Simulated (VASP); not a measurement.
# Ir (P6_3/mmc) in VASP: further runs, part 2 of 2

VASP 6.6.1.

## (3) Relaxation of cell and atoms, RPBE

This run uses another cell than the first one, of 14.15 Å³/atom.

File INCAR:

```
SYSTEM = Ir
ALGO = Normal ; EDIFF = 1E-7
EDIFFG = -0.01 ; ENCUT = 600
GGA = RP ; IBRION = 2
ISIF = 3 ; ISMEAR = -1
LASPH = .True. ; LCHARG = .False.
LREAL = .False. ; LWAVE = .False.
NELM = 60 ; NSW = 80
PREC = Accurate ; SIGMA = 0.1
```

File KPOINTS:

```
k-points
0
Gamma
  13 13 4
  0 0 0
```

File POSCAR:

```
Ir
1.0
    2.7148619862      0.0000000000      0.0000000000
   -1.3574309931      2.3511394478      0.0000000000
    0.0000000000      0.0000000000      8.8667392469
Ir
4
Direct
    0.0000000000      0.0000000000      0.0000000000
    0.0000000000      0.0000000000      0.5000000000
    0.3333333333      0.6666666667      0.2500000000
    0.6666666667      0.3333333333      0.7500000000
```

Potentials or basis: VASP PAW PBE potentials, release 64 (Ir).

On the command line:

```sh
> cat potpaw_PBE.64/Ir/POTCAR > POTCAR
> mpirun -np 1 vasp_std > vasp.out
```

OUTCAR:

```text
SYSTEM = Ir
   EDIFF = 1E-7
   EDIFFG = -0.01
   ENCUT = 600
   GGA = RP
   IBRION = 2
   ISIF = 3
   ISMEAR = -1
   LASPH = .True.
   LREAL = .False.
   NELM = 60
   NSW = 80
   PREC = Accurate

 ion  position               nearest neighbor table
   1  0.000  0.000  0.000-   3 2.71   4 2.71   3 2.71   4 2.71   4 2.71   3 2.71
   2  0.000  0.000  0.500-   3 2.71   4 2.71   3 2.71   4 2.71   4 2.71   3 2.71
   3  0.333  0.667  0.250-   1 2.71   2 2.71   1 2.71   2 2.71   1 2.71   2 2.71
   4  0.667  0.333  0.750-   1 2.71   2 2.71   1 2.71   2 2.71   1 2.71   2 2.71

  LATTYP: Found a hexagonal cell.
 ALAT       =     2.7148619862
 C/A-ratio  =     3.2660000000

  Lattice vectors:

 A1 = (   2.7148619862,   0.0000000000,   0.0000000000)
 A2 = (  -1.3574309931,   2.3511394478,   0.0000000000)
 A3 = (   0.0000000000,   0.0000000000,   8.8667392469)

Analysis of symmetry for initial positions (statically):
=====================================================================
 Subroutine PRICEL returns:
 Original cell was already a primitive cell.

 Routine SETGRP: Setting up the symmetry group for a
 hexagonal supercell.

 Subroutine GETGRP returns: Found 24 space group operations
 (whereof 12 operations were pure point group operations)
 out of a pool of 24 trial point group operations.

The static configuration has the point symmetry D_3d.
 The point group associated with its full space group is D_6h.

Analysis of symmetry for dynamics (positions and initial velocities):
=====================================================================
 Subroutine PRICEL returns:
 Original cell was already a primitive cell.

 Routine SETGRP: Setting up the symmetry group for a
 hexagonal supercell.

 Subroutine GETGRP returns: Found 24 space group operations
 (whereof 12 operations were pure point group operations)
 out of a pool of 24 trial point group operations.

The dynamic configuration has the point symmetry D_3d.
 The point group associated with its full space group is D_6h.

 Subroutine INISYM returns: Found 24 space group operations
 (whereof 12 operations are pure point group operations),
 and found     1 'primitive' translations

----------------------------------------------------------------------------------------

                                     Primitive cell

  volume of cell :      56.5966

  direct lattice vectors                    reciprocal lattice vectors
     2.714861986  0.000000000  0.000000000     0.368342850  0.212662843  0.000000000
    -1.357430993  2.351139448  0.000000000     0.000000000  0.425325687  0.000000000
     0.000000000  0.000000000  8.866739247     0.000000000  0.000000000  0.112781032

  length of vectors
     2.714861986  2.714861986  8.866739247     0.425325687  0.425325687  0.112781032

  position of ions in fractional coordinates (direct lattice)
     0.000000000  0.000000000  0.000000000
     0.000000000  0.000000000  0.500000000
     0.333333333  0.666666667  0.250000000
     0.666666667  0.333333333  0.750000000

  ion indices of the primitive-cell ions
   primitive index   ion index
                 1           1
                 2           2
                 3           3
                 4           4

----------------------------------------------------------------------------------------

 KPOINTS: k-points

Automatic generation of k-mesh.
 Grid dimensions read from file:
 generate k-points for:   13   13    4

 Generating k-lattice:

  Cartesian coordinates                     Fractional coordinates (reciprocal lattice)
     0.028334065  0.016358680  0.000000000     0.076923077  0.000000000  0.000000000
     0.000000000  0.032717361  0.000000000     0.000000000  0.076923077  0.000000000
     0.000000000  0.000000000  0.028195258     0.000000000  0.000000000  0.250000000

  Length of vectors
     0.032717361  0.032717361  0.028195258

  Shift w.r.t. Gamma in fractional coordinates (k-lattice)
     0.000000000  0.000000000  0.000000000

 Subroutine IBZKPT returns following result:
 ===========================================

 Found     63 irreducible k-points:

 Following reciprocal coordinates:
            Coordinates               Weight
  0.000000  0.000000  0.000000      1.000000
  0.076923 -0.000000  0.000000      6.000000
  0.153846  0.000000  0.000000      6.000000
  0.230769 -0.000000  0.000000      6.000000
  0.307692  0.000000  0.000000      6.000000
  0.384615  0.000000  0.000000      6.000000
[... 16 lines left out ...]
  0.076923 -0.000000  0.250000     12.000000
  0.153846  0.000000  0.250000     12.000000
 [... further k-points ...]
   k-points           NKPTS =     63   k-points in BZ     NKDIM =     63   number of bands    NBANDS=     22
   number of dos      NEDOS =    301   number of ions     NIONS =      4
   total plane-waves  NPLWV =  41472
   dimension x,y,z NGX =    24 NGY =   24 NGZ =   72
   dimension x,y,z NGXF=    48 NGYF=   48 NGZF=  144
   ions per type =               4
   NGX,Y,Z   is equivalent  to a cutoff of  14.70, 14.70, 13.50 a.u.
   NGXF,Y,Z  is equivalent  to a cutoff of  29.39, 29.39, 27.00 a.u.
 SYSTEM =  Ir
   PREC   = accura    normal or accurate (medium, high low for compatibility)
   ISTART =      0    job   : 0-new  1-cont  2-samecut
   ICHARG =      2    charge: 1-file 2-atom 10-const
   ISPIN  =      1    spin polarized calculation?
   LNONCOLLINEAR =      F non collinear calculations
   LSORBIT =      F    spin-orbit coupling
   LASPH  =      T    aspherical Exc in radial PAW
   ENCUT  =  600.0 eV  44.10 Ry    6.64 a.u.   5.42  5.42 17.71*2*pi/ulx,y,z
   NELM   =     60;   NELMIN=  2; NELMDL= -5     # of ELM steps
   EDIFF  = 0.1E-06   stopping-criterion for ELM
   LREAL  =      F    real-space projection
   EDIFFG = -.1E-01   stopping-criterion for IOM
   NSW    =     80    number of steps for IOM
   IBRION =      2    ionic relax: 0-MD 1-quasi-New 2-CG
   NFREE  =      1    steps in history (QN), initial steepest desc. (CG)
   ISIF   =      3    stress and relaxation
   ISYM   =      2    0-nonsym 1-usesym 2-fastsym
   POTIM  = 0.5000    time-step for ionic-motion
   TEBEG  =    0.0;   TEEND  =   0.0 temperature during run
   PSTRESS=    0.0 pullay stress
   NELECT =      36.0000    total number of electrons
   NUPDOWN=      -1.0000    fix difference up-down
   EMIN   =  10.00;   EMAX   =-10.00  energy-range for DOS
   EFERMI =   0.00;   METHOD = LEGACY
   ISMEAR =    -1;   SIGMA  =   0.10  broadening in eV -4-tet -1-fermi 0-gaus
   EFERMI_NEDOS =   21; number of points for ismear=-14 and -15
   IALGO  =     38    algorithm
   IMIX   =      4    mixing-type and parameters
     AMIX     =   0.40;   BMIX     =  1.00
     AMIX_MAG =   1.60;   BMIX_MAG =  1.00
  volume/ion in A,a.u.               =      14.15        95.48
  Fermi-wavevector in a.u.,A,eV,Ry     =   1.407923  2.660589 26.970118  1.982248
  Thomas-Fermi vector in A             =   2.530133
   LORBIT       =      0    0 simple, 1 ext, 2 COOP (PROOUT), +10 PAW based schemes
   GGA     = RP    functional components
   LHFCALC =     F    Hartree Fock is set to
   AEXX    =    0.0000 exact exchange contribution
   IVDW    =     0    specifies the selected vdW correction
   LEPSILON=     F    determine dielectric tensor
   LRPA    =     F    only Hartree local field effects (RPA)
 conjugate gradient relaxation of ions
 non-spin polarized calculation
  energy-cutoff  :      600.00
  volume of cell :       56.60
 maximum number of plane-waves:      1932
 NGX is ok and might be reduce to    24
   NGX = 11   NGY = 11   NGZ = 35

--------------------------------------- Ionic step        1  -------------------------------------------

 number of electron      36.0000001 magnetization

 Free energy of the ion-electron system (eV)
  ---------------------------------------------------
  ext. energy  EPLUGINS =         0.00000000
  ---------------------------------------------------
  free energy    TOTEN  =       -32.59100962 eV

  energy without entropy =      -32.45477619  energy(sigma->0) =      -32.52289290

 E-fermi :  10.5226     XC(G=0): -13.9488

 val. band max:       10.5117366972   @ k =   0.3846   0.1538   0.0000
 cond. band min:      10.5376587934   @ k =   0.3846   0.2308   0.2500
 fundamental gap:      0.0259220962
 Fermi energy:        10.5226409464

 k-point     1 :       0.0000    0.0000    0.0000
  band No.  band energies     occupation
      1      -0.6177      2.00000
      2       1.5749      2.00000
      3       1.6021      2.00000
      4       2.3911      2.00000
      5       6.0971      2.00000
      6       6.1387      2.00000
[... 702 lines left out ...]
  energy  without entropy=      -32.5484193382  energy(sigma->0) =      -32.62170315

--------------------------------------- Ionic step        4  -------------------------------------------

 number of electron      35.9999998 magnetization

 Free energy of the ion-electron system (eV)
  ---------------------------------------------------
  ext. energy  EPLUGINS =         0.00000000
  ---------------------------------------------------
  free energy    TOTEN  =       -32.69542438 eV

  energy without entropy =      -32.54947224  energy(sigma->0) =      -32.62244831

 E-fermi :   9.8189     XC(G=0): -13.7034

 val. band max:        9.8110102758   @ k =   0.3846   0.1538   0.0000
 cond. band min:       9.8344458113   @ k =   0.3846   0.2308   0.2500
 fundamental gap:      0.0234355355
 Fermi energy:         9.8188554959

 k-point     1 :       0.0000    0.0000    0.0000
  band No.  band energies     occupation
      1      -0.8758      2.00000
      2       1.2506      2.00000
      3       1.2757      2.00000
      4       2.1208      2.00000
      5       5.6599      2.00000
      6       5.6983      2.00000
[... 622 lines left out ...]
  FREE ENERGIE OF THE ION-ELECTRON SYSTEM (eV)
  ---------------------------------------------------
  free  energy   TOTEN  =       -32.6954243803 eV

  energy  without entropy=      -32.5494722413  energy(sigma->0) =      -32.62244831

 reached required accuracy - stopping structural energy minimisation
```

OSZICAR:

```text
N       E                     dE             d eps       ncg     rms          rms(c)
DAV:   1     0.417416710980E+03    0.41742E+03   -0.18021E+04  2772   0.185E+03
DAV:   2    -0.567846791152E+01   -0.42310E+03   -0.40842E+03  2844   0.507E+02
DAV:   3    -0.332299200156E+02   -0.27551E+02   -0.25977E+02  3838   0.129E+02
[... 44 lines left out ...]
DAV:   2    -0.326955420875E+02    0.10815E-02   -0.24972E-03  2794   0.521E-01    0.108E-01
DAV:   3    -0.326954191559E+02    0.12293E-03   -0.69343E-04  3660   0.249E-01    0.391E-02
DAV:   4    -0.326954250292E+02   -0.58733E-05   -0.34475E-05  2930   0.609E-02    0.898E-03
DAV:   5    -0.326954242893E+02    0.73990E-06   -0.70974E-06  3698   0.251E-02    0.145E-03
DAV:   6    -0.326954243803E+02   -0.90992E-07   -0.13486E-07  1614   0.286E-03
   4 F= -.32695424E+02 E0= -.32622448E+02  d E =-.104415E+00
```

CONTCAR:

```text
Ir
   1.00000000000000
     2.7519039997202492    0.0000000000000000   -0.0000000000000000
    -1.3759519998601246    2.3832187725151308    0.0000000000000000
     0.0000000000000000    0.0000000000000000    8.9895503067632703
  Ir
     4
Direct
     0.0000000000000000    0.0000000000000000    0.0000000000000000
     0.0000000000000000    0.0000000000000000    0.5000000000000000
     0.3333333332999970    0.6666666667000030    0.2500000000000000
     0.6666666667000030    0.3333333332999970    0.7500000000000000

  0.00000000E+00  0.00000000E+00  0.00000000E+00
  0.00000000E+00  0.00000000E+00  0.00000000E+00
  0.00000000E+00  0.00000000E+00  0.00000000E+00
  0.00000000E+00  0.00000000E+00  0.00000000E+00
```

Run time: 7.2 min. Hardware: 1 thread of Intel Xeon 8259CL, shared host; peak memory 0.25 GiB.

Results:

```yaml
Free_energy: -32.6954 eV
Relaxed_volume: 14.74 Å³/atom
Relaxed_cell: a = 2.752 Å, b = 2.752 Å, c = 8.990 Å, α = 90.00°, β = 90.00°, γ = 120.00°
Space_group_after_relaxing_to_0.1_Å: P6_3/mmc (No. 194)
Energy_gained_by_relaxing: 26.1 meV/atom
Ionic_steps: 4
Pressure_after_relaxing: -0.1 GPa
```

Step by step:
| step | energy change (eV) | largest force (eV/Å) | pressure (GPa) | volume (Å³) |
| --- | --- | --- | --- | --- |
| 1 | 0.0000 | 0.0000 | 14.89 | 56.60 |
| 2 | 0.9696 | 0.0000 | -32.35 | 68.07 |
| 3 | -0.1040 | 0.0000 | -0.86 | 59.10 |
| 4 | -0.1044 | 0.0000 | -0.06 | 58.96 |

Final structure:
```xyz
4
Lattice="2.7519 0.0000 0.0000 -1.3760 2.3832 0.0000 0.0000 0.0000 8.9896" Properties=species:S:1:pos:R:3 pbc="T T T"
Ir    0.0000    0.0000    0.0000
Ir    0.0000    0.0000    4.4948
Ir    0.0000    1.5888    2.2474
Ir    1.3760    0.7944    6.7422
```

Caveat: the highest band isn't always empty, so the run may have too few bands; the PAW data sets were made with another functional, which shifts forces and pressure a little; spin-orbit coupling is left out, which moves the levels of the heavy elements.

Refining the calculation:

The output of one of the VASP runs behind these results (Ir, RPBE, 13×13×4 mesh) holds a warning:

```
Your highest band is occupied at some k-points! Unless you are
performing a calculation for an insulator or semiconductor, without
unoccupied bands, you have included TOO FEW BANDS!! Please increase
the parameter NBANDS in file INCAR to ensure that the highest band
is unoccupied at all k-points. It is always recommended to include
a few unoccupied bands to accelerate the convergence of
molecular-dynamics runs (even for insulators or semiconductors),
since the presence of unoccupied bands improves wavefunction
prediction and helps to suppress 'band-crossings'.
```

With 22 bands the highest one wasn't always empty. A run without an empty band can't tell whether further states should be occupied, and if they should, its results are off.

The run was repeated with this line in the INCAR, all else as before:

```
NBANDS = 31
```

The warning no longer appears.

|  | first run | second run |
| --- | --- | --- |
| energy per atom, σ → 0 (eV) | -8.1556 | -8.1556 |
| relaxed volume per atom (Å³) | 14.74 | 14.74 |
| relaxed length of the first cell vector (Å) | 2.752 | 2.752 |
| relaxed length of the third cell vector (Å) | 8.990 | 8.990 |

Here the values hardly move, which could only be known by checking.

Both runs used VASP 6.6.1, the later one in a build with local bug fixes. The second took 231 s on one core of an Intel Xeon 6975P-C, on a shared host.
